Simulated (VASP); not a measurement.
# TePb (Fm-3m) in VASP: a series of runs

The runs below take TePb through dielectric tensor, G0W0 quasiparticle levels, with PBEsol, PBE.

Everything below comes from runs of VASP 6.6.1. Logs are shortened: lines on timing, memory, paths and dates and some standing lists are left out, and cuts for length are marked.

**Experimental background.**

A printed reference work, monograph reports, for a bulk crystal of TePb at 300 K: high-frequency dielectric constant 32.8.

The runs below are set against these values where they give the same quantity.

### 1 The structure

It takes space group Fm-3m (No. 225, cubic). Conventional cell: a = 6.444 Å, b = 6.444 Å, c = 6.444 Å, α = 90.00°, β = 90.00°, γ = 90.00°. Around Te (site symmetry m-3m) lie 6 Pb at 3.22 Å. Pb (site symmetry m-3m) has 6 Te at 3.22 Å as nearest neighbours.

### 2 Dielectric tensor, PBEsol

The input, INCAR:

```
ALGO     = Normal         # electronic algorithm
EDIFF    = 1E-8           # SCF threshold, eV
ENCUT    = 600            # plane-wave cutoff, eV
GGA      = PS             # functional
ISIF     = 2              # what is computed and relaxed
ISMEAR   = 0              # smearing method
LASPH    = T              # aspherical terms in the spheres
LCHARG   = F              # write CHGCAR
LEPSILON = T              # dielectric tensor by DFPT
LREAL    = F              # projectors in reciprocal space
LWAVE    = F              # write WAVECAR
NELM     = 80             # most SCF steps
PREC     = Accurate       # precision mode
SIGMA    = 0.03           # smearing width, eV
```

The input, KPOINTS:

```
k-points
0
Monkhorst-Pack
  12 12 12
```

The input, POSCAR:

```
TePb                                    
1.0
    0.0000000000      3.2218515830      3.2218515830
    3.2218515830      0.0000000000      3.2218515830
    3.2218515830      3.2218515830      0.0000000000
  Te              Pb            
     1     1
Direct
     0.5000000000000000    0.5000000000000000    0.5000000000000000
     0.0000000000000000    0.0000000000000000    0.0000000000000000
```

Potentials or basis: VASP PAW PBE potentials, release 64 (Te, Pb_d).

Launch:

```console
cat potpaw_PBE.64/Te/POTCAR potpaw_PBE.64/Pb_d/POTCAR > POTCAR
mpirun -np 1 vasp_std > vasp.out
```

OUTCAR:

```text
EDIFF = 1E-8
   ENCUT = 600
   GGA = PS
   ISIF = 2
   ISMEAR = 0
   LASPH = T
   LEPSILON = T
   LREAL = F
   NELM = 80
   PREC = Accurate

 ion  position               nearest neighbor table
   1  0.500  0.500  0.500-   2 3.22   2 3.22   2 3.22   2 3.22   2 3.22   2 3.22
   2  0.000  0.000  0.000-   1 3.22   1 3.22   1 3.22   1 3.22   1 3.22   1 3.22

  LATTYP: Found a face centered cubic cell.
 ALAT       =     6.4437031660

  Lattice vectors:

 A1 = (   0.0000000000,   3.2218515830,   3.2218515830)
 A2 = (   3.2218515830,   0.0000000000,   3.2218515830)
 A3 = (   3.2218515830,   3.2218515830,   0.0000000000)

Analysis of symmetry for initial positions (statically):
=====================================================================
 Subroutine PRICEL returns:
 Original cell was already a primitive cell.

 Routine SETGRP: Setting up the symmetry group for a
 face centered cubic supercell.

 Subroutine GETGRP returns: Found 48 space group operations
 (whereof 48 operations were pure point group operations)
 out of a pool of 48 trial point group operations.

The static configuration has the point symmetry O_h .

Analysis of symmetry for dynamics (positions and initial velocities):
=====================================================================
 Subroutine PRICEL returns:
 Original cell was already a primitive cell.

 Routine SETGRP: Setting up the symmetry group for a
 face centered cubic supercell.

 Subroutine GETGRP returns: Found 48 space group operations
 (whereof 48 operations were pure point group operations)
 out of a pool of 48 trial point group operations.

The dynamic configuration has the point symmetry O_h .

 Subroutine INISYM returns: Found 48 space group operations
 (whereof 48 operations are pure point group operations),
 and found     1 'primitive' translations

----------------------------------------------------------------------------------------

                                     Primitive cell

  volume of cell :      66.8877

  direct lattice vectors                    reciprocal lattice vectors
     0.000000000  3.221851583  3.221851583    -0.155190265  0.155190265  0.155190265
     3.221851583  0.000000000  3.221851583     0.155190265 -0.155190265  0.155190265
     3.221851583  3.221851583  0.000000000     0.155190265  0.155190265 -0.155190265

  length of vectors
     4.556386205  4.556386205  4.556386205     0.268797423  0.268797423  0.268797423

  position of ions in fractional coordinates (direct lattice)
     0.500000000  0.500000000  0.500000000
     0.000000000  0.000000000  0.000000000

  ion indices of the primitive-cell ions
   primitive index   ion index
                 1           1
                 2           2

----------------------------------------------------------------------------------------

 KPOINTS: k-points

Automatic generation of k-mesh.
 Grid dimensions read from file:
 generate k-points for:   12   12   12

 Generating k-lattice:

  Cartesian coordinates                     Fractional coordinates (reciprocal lattice)
    -0.012932522  0.012932522  0.012932522     0.083333333  0.000000000  0.000000000
     0.012932522 -0.012932522  0.012932522     0.000000000  0.083333333  0.000000000
     0.012932522  0.012932522 -0.012932522     0.000000000  0.000000000  0.083333333

  Length of vectors
     0.022399785  0.022399785  0.022399785

  Shift w.r.t. Gamma in fractional coordinates (k-lattice)
     0.500000000  0.500000000  0.500000000

 Subroutine IBZKPT returns following result:
 ===========================================

 Found    182 irreducible k-points:

 Following reciprocal coordinates:
[... 78 lines left out ...]
  volume of cell :       66.89
 maximum number of plane-waves:      2245
   NGX = 19   NGY = 19   NGZ = 19

--------------------------------------- Ionic step        1  -------------------------------------------

 number of electron      20.0000002 magnetization

 E-fermi :   5.7074     XC(G=0):  -9.5082

 val. band max:        5.5272497317   @ k =   0.4583   0.4583   0.4583
 cond. band min:       6.2891568051   @ k =   0.4583   0.4583   0.4583
 fundamental gap:      0.7619070734
 Fermi energy:         5.7074490287

 k-point     1 :       0.0417    0.0417    0.0417
  band No.  band energies     occupation
      1     -11.0722      2.00000
      2     -11.0722      2.00000
      3     -11.0604      2.00000
      4     -11.0602      2.00000
      5     -11.0602      2.00000
      6      -6.5193      2.00000
      7      -0.0767      2.00000
      8       4.2087      2.00000
      9       4.2087      2.00000
     10       4.2361      2.00000
     11       9.5200      0.00000
     12       9.5554      0.00000
     13       9.5554      0.00000
     14      11.2639      0.00000
[... 377 lines left out ...]
      1     -11.0874      2.00000
      2     -11.0688      2.00000
      3     -11.0635      2.00000
      4     -11.0524      2.00000
      5     -11.0522      2.00000
      6      -6.1232      2.00000
      7      -0.9712      2.00000
      8       3.6807      2.00000
      9       3.6905      2.00000
     10       5.1144      2.00000
     11       7.2800      0.00000
     12       9.6798      0.00000
     13       9.7441      0.00000
     14      10.0506      0.00000

 [... further k-points ...]

  FORCE on cell =-STRESS in cart. coord.  units (eV):
  Direction    XX          YY          ZZ          XY          YZ          ZX
  --------------------------------------------------------------------------------------
  -------------------------------------------------------------------------------------
  Total       -0.0048862     -0.0048862     -0.0048862      0.0000000      0.0000000     -0.0000000
  in kB       -0.1170395     -0.1170395     -0.1170395      0.0000000      0.0000000     -0.0000000
  external PRESSURE =      -0.1170395 kB  Pullay stress =       0.0000000 kB

 VOLUME and BASIS-vectors are now :
 -----------------------------------------------------------------------------
  energy-cutoff  :      600.00
  volume of cell :       66.89
      direct lattice vectors                 reciprocal lattice vectors
     0.000000000  3.221851583  3.221851583    -0.155190265  0.155190265  0.155190265
     3.221851583  0.000000000  3.221851583     0.155190265 -0.155190265  0.155190265
     3.221851583  3.221851583  0.000000000     0.155190265  0.155190265 -0.155190265

 POSITION                                       TOTAL-FORCE (eV/Angst)
 -----------------------------------------------------------------------------------
      3.22185      3.22185      3.22185        -0.000000      0.000000      0.000000
      0.00000      0.00000      0.00000         0.000000      0.000000     -0.000000
 -----------------------------------------------------------------------------------
    total drift:                               -0.000000      0.000000      0.000000

  FREE ENERGIE OF THE ION-ELECTRON SYSTEM (eV)
  ---------------------------------------------------
  free  energy   TOTEN  =        -8.2592997774 eV

  energy  without entropy=       -8.2592997774  energy(sigma->0) =       -8.25929978

 HEAD OF MICROSCOPIC STATIC DIELECTRIC TENSOR (INDEPENDENT PARTICLE, excluding Hartree and local field effects)
 ------------------------------------------------------
          31.330242     0.000000    -0.000000
          -0.000000    31.330242    -0.000000
           0.000000    -0.000000    31.330242
 ------------------------------------------------------

 Free energy of the ion-electron system (eV)
  ---------------------------------------------------
  ---------------------------------------------------
  free energy    TOTEN  =        -5.74931605 eV

  energy without entropy =       -5.74931605

------------------------ aborting loop because EDIFF is reached ----------------------------------------

--------------------------------------- Ionic step        2  -------------------------------------------

------------------------ aborting loop because EDIFF is reached ----------------------------------------

--------------------------------------- Ionic step        3  -------------------------------------------

 Free energy of the ion-electron system (eV)
  ---------------------------------------------------
  ---------------------------------------------------
  free energy    TOTEN  =        -5.74931603 eV

  energy without entropy =       -5.74931603

------------------------ aborting loop because EDIFF is reached ----------------------------------------

 PIEZOELECTRIC TENSOR FIELD DIRECTION 3  (e Angst)
 -----------------------------------------------------------------------------
    -0.01546  0.00000  0.00000           (  0.00002  0.00000  0.00000)
     0.00000 -0.01546 -0.00000           (  0.00000  0.00002 -0.00000)
    -0.00000  0.00000  0.01821           (  0.00000 -0.00000  0.00004)

 PIEZOELECTRIC TENSOR FIELD DIRECTION 3  (C/m^2)
 -----------------------------------------------------------------------------
    -0.00370  0.00000  0.00000
     0.00000 -0.00370 -0.00000
    -0.00000  0.00000  0.00436

 MACROSCOPIC STATIC DIELECTRIC TENSOR (including local field effects in DFT)
 ------------------------------------------------------
          30.397437    -0.000000    -0.000000
           0.000000    30.397437    -0.000000
           0.000000    -0.000000    30.397437
 ------------------------------------------------------

 PIEZOELECTRIC TENSOR (including local field effects)  for field in x, y, z        (e  Angst)
          XX          YY          ZZ          XY          YZ          ZX
  --------------------------------------------------------------------------------
  x     0.00000     0.00000     0.00000     0.00000     0.00000     0.00000
  y     0.00000     0.00000     0.00000     0.00000     0.00000     0.00000
  z     0.00000     0.00000     0.00000     0.00000     0.00000     0.00000

 PIEZOELECTRIC TENSOR (including local field effects)  for field in x, y, z        (C/m^2)
          XX          YY          ZZ          XY          YZ          ZX
  --------------------------------------------------------------------------------
  x     0.00000     0.00000     0.00000     0.00000     0.00000     0.00000
  y     0.00000     0.00000     0.00000     0.00000     0.00000     0.00000
  z     0.00000     0.00000     0.00000     0.00000     0.00000     0.00000

 BORN EFFECTIVE CHARGES (including local field effects) (in |e|, cummulative output)
 ---------------------------------------------------------------------------------
 ion    1
    1    -5.88719     0.00000     0.00000
    2     0.00000    -5.88719     0.00000
    3     0.00000     0.00000    -5.88719
 ion    2
    1     5.88719     0.00000     0.00000
    2     0.00000     5.88719     0.00000
    3     0.00000     0.00000     5.88719
```

Wall time 20 min (1 thread of Intel Xeon 6975P-C (Granite Rapids), shared host); peak memory 1.3 GiB.

Results:

```
Electronic dielectric tensor (diagonal) : 30.40
Born charges (mean of the diagonal)     : Te -5.89; Pb +5.89 e
```

Electronic dielectric tensor:
```
30.40  0.00  0.00
 0.00 30.40  0.00
 0.00  0.00 30.40
```

Born effective charge tensors (e):
atom 1, Te
```
-5.89  0.00  0.00
 0.00 -5.89  0.00
 0.00  0.00 -5.89
```
atom 2, Pb
```
5.89 0.00 0.00
0.00 5.89 0.00
0.00 0.00 5.89
```

Caveat: the PAW data sets were made with another functional, which shifts forces and pressure a little.

### 3 G0W0 quasiparticle levels, PBE

The input, POSCAR:

```
TePb                                    
1.0
    0.0000000000      3.2218515821      3.2218515821
    3.2218515821      0.0000000000      3.2218515821
    3.2218515821      3.2218515821      0.0000000000
  Te              Pb            
     1     1
Direct
     0.5000000000000000    0.5000000000000000    0.5000000000000000
     0.0000000000000000    0.0000000000000000    0.0000000000000000
```

The input, INCAR.step1:

```
PREC = Accurate ; ENCUT = 500
EDIFF = 1E-8 ; ISMEAR = 0
SIGMA = 0.01 ; LREAL = F
LASPH = T ; NELM = 80
ALGO = Normal ; LWAVE = T
LCHARG = F ; GGA = PE
KPAR = 4
```

The input, INCAR.step2:

```
PREC = Accurate ; ENCUT = 500
EDIFF = 1E-8 ; ISMEAR = 0
SIGMA = 0.01 ; LREAL = F
LASPH = T ; NELM = 1
ALGO = Exact ; LWAVE = T
LCHARG = F ; GGA = PE
KPAR = 4 ; NBANDS = 263
LOPTICS = T ; ISTART = 1
```

The input, INCAR.step3:

```
PREC = Accurate ; ENCUT = 500
EDIFF = 1E-8 ; ISMEAR = 0
SIGMA = 0.01 ; LREAL = F
LASPH = T ; ALGO = EVGW0
LWAVE = F ; LCHARG = F
GGA = PE ; KPAR = 4
NELMGW = 1 ; NBANDS = 263
ENCUTGW = 150 ; NOMEGA = 48
PRECFOCK = Fast ; ISTART = 1
NBANDSGW = 19
```

The input, KPOINTS:

```
regular mesh
0
Gamma
  4 4 4
```

Potentials or basis: VASP PAW PBE potentials, release 64 (Te_GW, Pb_d_GW).

Launch:

```console
cat potpaw_PBE.64/Te_GW/POTCAR potpaw_PBE.64/Pb_d_GW/POTCAR > POTCAR
cp INCAR.step1 INCAR
mpirun -np 4 vasp_std > vasp.out
cp INCAR.step2 INCAR
mpirun -np 4 vasp_std > vasp.out
cp INCAR.step3 INCAR
mpirun -np 4 vasp_std > vasp.out
```

OUTCAR:

```text
PREC = Accurate
   ENCUT = 500
   EDIFF = 1E-8
   ISMEAR = 0
   LREAL = F
   LASPH = T
   GGA = PE
   NELMGW = 1
   ENCUTGW = 150
   PRECFOCK = Fast
   ISTART = 1

 ion  position               nearest neighbor table
   1  0.500  0.500  0.500-   2 3.22   2 3.22   2 3.22   2 3.22   2 3.22   2 3.22
   2  0.000  0.000  0.000-   1 3.22   1 3.22   1 3.22   1 3.22   1 3.22   1 3.22

  LATTYP: Found a face centered cubic cell.
 ALAT       =     6.4437031642

  Lattice vectors:

 A1 = (   0.0000000000,   3.2218515821,   3.2218515821)
 A2 = (   3.2218515821,   0.0000000000,   3.2218515821)
 A3 = (   3.2218515821,   3.2218515821,   0.0000000000)

Analysis of symmetry for initial positions (statically):
=====================================================================
 Subroutine PRICEL returns:
 Original cell was already a primitive cell.

 Routine SETGRP: Setting up the symmetry group for a
 face centered cubic supercell.

 Subroutine GETGRP returns: Found 48 space group operations
 (whereof 48 operations were pure point group operations)
 out of a pool of 48 trial point group operations.
[... 120 lines left out ...]
  Fermi-wavevector in a.u.,A,eV,Ry     =   1.130057  2.135497 17.375020  1.277028
  Thomas-Fermi vector in A             =   2.266752
   LORBIT       =      0    0 simple, 1 ext, 2 COOP (PROOUT), +10 PAW based schemes
   GGA     = PE    functional components
   LHFCALC =     T    Hartree Fock is set to
   PRECFOCK=fast      Normal, Fast or Accurate (Low or Medium for compatibility)
   ENCUT4O =  -1.0   cutoff for four orbital integrals eV
   NKREDX  =     1    reduce k-point grid by
   NKREDY  =     1    reduce k-point grid by
   NKREDZ  =     1    reduce k-point grid by
   AEXX    =    1.0000 exact exchange contribution
   HFSCREEN=    0.0000 screening length (either q_TF or 0.3 A-1)
   HFSCREENC=   0.0000 screening length for correlation (either q_TF or 0.3 A-1)
   ENCUTFOCK=  -1.0 apply spherical cutoff to Coloumb kernel
   IVDW    =     0    specifies the selected vdW correction
   LEPSILON=     F    determine dielectric tensor
   LRPA    =     F    only Hartree local field effects (RPA)
   LRPAFORCE           =     F    calculate RPA forces
   ENCUTGW             = 150.0    cutoff for response function in eV
   ENCUTGWSOFT         = 120.0    soft cutoff for Coulomb kernel in GW response function in eV
   ENCUTLF             =  -1.0    cutoff for local field effects
   NELMGW              =     1    number of iterations in solving QP/BSE equation
   NELMHF              =     1    number of iterations in the inner HF iteration
   NKREDLFX            =     1    NKREDLFY  =   1   NKREDLFZ  =   1
 non-spin polarized calculation
 Gauss-broadening in eV      SIGMA  =   0.01
  energy-cutoff  :      500.00
  volume of cell :       66.89
 maximum number of plane-waves:      1724
 NGX is ok and might be reduce to    36
  NGX = 18; NGY = 18; NGZ = 18
   NGX = 17   NGY = 17   NGZ = 17
 maximum number of plane-waves:       290

 QP shifts <psi_nk| G(iteration)W_0 |psi_nk>: iteration 1
 for sc-GW calculations column KS-energies equals QP-energies in previous step
 and V_xc(KS)=  KS-energies - (<T + V_ion + V_H > + <T+V_H+V_ion>^1  + <V_x>^1)

 k-point   1 :       0.0000    0.0000    0.0000
  band No.  KS-energies  QP-energies   sigma(KS)   V_xc(KS)     V^pw_x(r,r')   Z            occupation Imag(sigma)

      1    -135.2547    -162.0663     -28.8092       5.4469     -36.1599       0.7827       2.0000       1.7645
      2     -12.5657     -21.3039     -20.8784      -9.8823     -25.3090       0.7947       2.0000       1.1827
      3     -12.5657     -21.3039     -20.8784      -9.8823     -25.3090       0.7947       2.0000       1.1827
      4     -12.5555     -21.3104     -20.8494      -9.8502     -25.2345       0.7960       2.0000       1.1602
      5     -12.5555     -21.3104     -20.8494      -9.8502     -25.2345       0.7960       2.0000       1.1602
      6     -12.5555     -21.3104     -20.8494      -9.8502     -25.2345       0.7960       2.0000       1.1602
[... 159 lines left out ...]
      5     -12.5478     -21.3069     -20.8588      -9.8519     -25.2436       0.7958       2.0000       1.1597
      6     -12.5284     -21.2900     -20.8917      -9.8588     -25.2733       0.7941       2.0000       1.1554
[... 11 lines left out ...]
     18      15.3597      15.8537      -8.7126      -9.2987      -3.9715       0.8427       0.0000      -1.1569
     19      15.9892      16.7148      -7.9288      -8.7886      -3.1027       0.8440       0.0000      -1.2441
```

OUTCAR.step1:

```text
PREC = Accurate
   ENCUT = 500
   EDIFF = 1E-8
   ISMEAR = 0
   LREAL = F
   LASPH = T
[... 346 lines left out ...]
 -----------------------------------------------------------------------------------
      3.22185      3.22185      3.22185        -0.000000      0.000000     -0.000000
      0.00000      0.00000      0.00000         0.000000      0.000000      0.000000
 -----------------------------------------------------------------------------------
    total drift:                               -0.000000      0.000000      0.000000

  FREE ENERGIE OF THE ION-ELECTRON SYSTEM (eV)
  ---------------------------------------------------
  free  energy   TOTEN  =        -7.4841600270 eV

  energy  without entropy=       -7.4841600270  energy(sigma->0) =       -7.48416003
```

It took 4.3 min on 4 MPI ranks of AMD EPYC 7R13 (Zen 3), shared host; peak memory 0.75 GiB.

Results:

```
Band gap on the k mesh, mean-field level : 0.71 eV, direct
Quasiparticle gap                        : 1.69 eV
Least direct quasiparticle gap           : 1.69 eV
```

Caveat: the k mesh is coarse (spacing up to 0.42 Å⁻¹), so the values aren't converged; screening cutoff and mesh are small and nothing is extrapolated, so the quasiparticle values aren't converged; spin-orbit coupling is left out, which as a rule narrows the gap of such compounds by several tenths of an eV.

### 4 How close it comes

Step 2. Against the measured high-frequency dielectric constant of TePb, 32.8 (300 K; a printed reference work, monograph), the calculated 30.40 is off by -7.3 %. 2 values of this kind are on record (32.8 to 36.9); this one was drawn at random.

Follow-up:

The output of one of the VASP runs behind these results (TePb, GW on PBE, 4×4×4 mesh) holds a warning:

```
Automatic setting of frequency mesh for GW failed. Frequency mesh
properly not suitable for determining QP energies. Consider
increasing number of kpoints.
```

The frequency grid, with NOMEGA = 48 and OMEGAMAX left to VASP, is too coarse for a Kohn–Sham gap of 0.71 eV. The warning speaks of k-points, but it appears when OMEGAMAX/NOMEGA is more than about half the Kohn–Sham gap, and a denser frequency grid ends it on the same k mesh.

The run was repeated with these lines in the INCAR, and nothing else changed:

```
NOMEGA = 96
OMEGAMAX = 30
```

The warning no longer appears. A third run, with NOMEGA = 192, tests whether that is enough.

|  | first run | second run | third run |
| --- | --- | --- | --- |
| quasiparticle gap (eV) | 1.69 | 1.08 | 1.06 |

The coarse grid made the gap 0.61 eV wider than the second run's. Refining further moves it by only 0.02 eV, so about 1.06 eV is the value to keep from these settings. The k mesh, the bands and the response cutoff are unchanged, so this says nothing about their convergence.

All runs used VASP 6.6.1, the later ones in a build with local bug fixes that don't change this comparison. The second took 8.4 min on one core of an Intel Xeon 6975P-C, on a shared host.
